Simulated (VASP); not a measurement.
A run of VASP 6.6.1 is set up as follows.

File INCAR:

```
  ALGO = Normal
  DIPOL = 0.5 0.5 0.417
  EDIFF = 1E-6
  EDIFFG = -0.025
  ENCUT = 520
  GGA = PE
  IBRION = 2
  IDIPOL = 3
  ISIF = 2
  ISMEAR = 0
  LASPH = T
  LCHARG = F
  LDIPOL = T
  LREAL = F
  LWAVE = F
  NELM = 80
  NSW = 36
  PREC = Accurate
  SIGMA = 0.1
```

The input KPOINTS:

```
k-points
0
Gamma
  9 9 1
```

The input POSCAR:

```
Al8O
1.0
    2.8535431553      0.0000000000      0.0000000000
   -1.4267715777      2.4712408633      0.0000000000
    0.0000000000      0.0000000000     31.9749292464
Al O
8 1
Selective dynamics
Direct
    0.3333333333      0.6666666667      0.1250980094  F F F
    0.0000000000      0.0000000000      0.1984481215  F F F
    0.6666666667      0.3333333333      0.2717982335  F F F
    0.0000000000      0.0000000000      0.3451483456  F F F
    0.3333333333      0.6666666667      0.4179223920  F F F
    0.0000000000      0.0000000000      0.4916598235  F F F
    0.6666666667      0.3333333333      0.5654146328  F F F
    0.0000000000      0.0000000000      0.6403432229  F F F
    0.0000000000      0.0000000000      0.6991392874  F F T
```

Potentials or basis: VASP PAW PBE potentials, release 64 (Al, O).

Run with:

```console
$ cat potpaw_PBE.64/Al/POTCAR potpaw_PBE.64/O/POTCAR > POTCAR
$ mpirun -np 1 vasp_std > vasp.out
```

Question: Predict the energy gained by relaxing.

Answer: 35.7 meV/atom.

Step by step:
```csv
step,energy change (eV),largest force on free atoms (eV/Å),pressure (GPa)
1,0.0000,2.7773,-1.59
2,-0.2839,1.2213,-0.70
3,-0.3210,0.1204,-0.05
4,-0.3213,0.0180,-0.12
```

Caveat: the highest band isn't always empty, so the run may have too few bands.

The PBE relaxation behind this (9 atoms in its input) needed 18 min of wall time on one MPI rank of AMD EPYC 7R13. The host was shared, so the time is rough.

Refining the calculation:

There is a warning in the output of the VASP run above:

```
Your highest band is occupied at some k-points! Unless you are
performing a calculation for an insulator or semiconductor, without
unoccupied bands, you have included TOO FEW BANDS!! Please increase
the parameter NBANDS in file INCAR to ensure that the highest band
is unoccupied at all k-points. It is always recommended to include
a few unoccupied bands to accelerate the convergence of
molecular-dynamics runs (even for insulators or semiconductors),
since the presence of unoccupied bands improves wavefunction
prediction and helps to suppress 'band-crossings'.
```

With 20 bands the highest one wasn't always empty. A run without an empty band can't tell whether further states should be occupied, and if they should, its results are off.

So the calculation was run again with this line in the INCAR, and nothing else changed:

```
NBANDS = 28
```

The warning no longer appears.

|  | first run | second run |
| --- | --- | --- |
| pressure (GPa) | -0.12 | -0.13 |

Here the changes are small in absolute terms, which could only be known by checking.

Both runs used VASP 6.6.1, the later one in a build with local bug fixes. The second took 9.3 min on one core of an Intel Xeon Platinum 8375C, on a shared host.
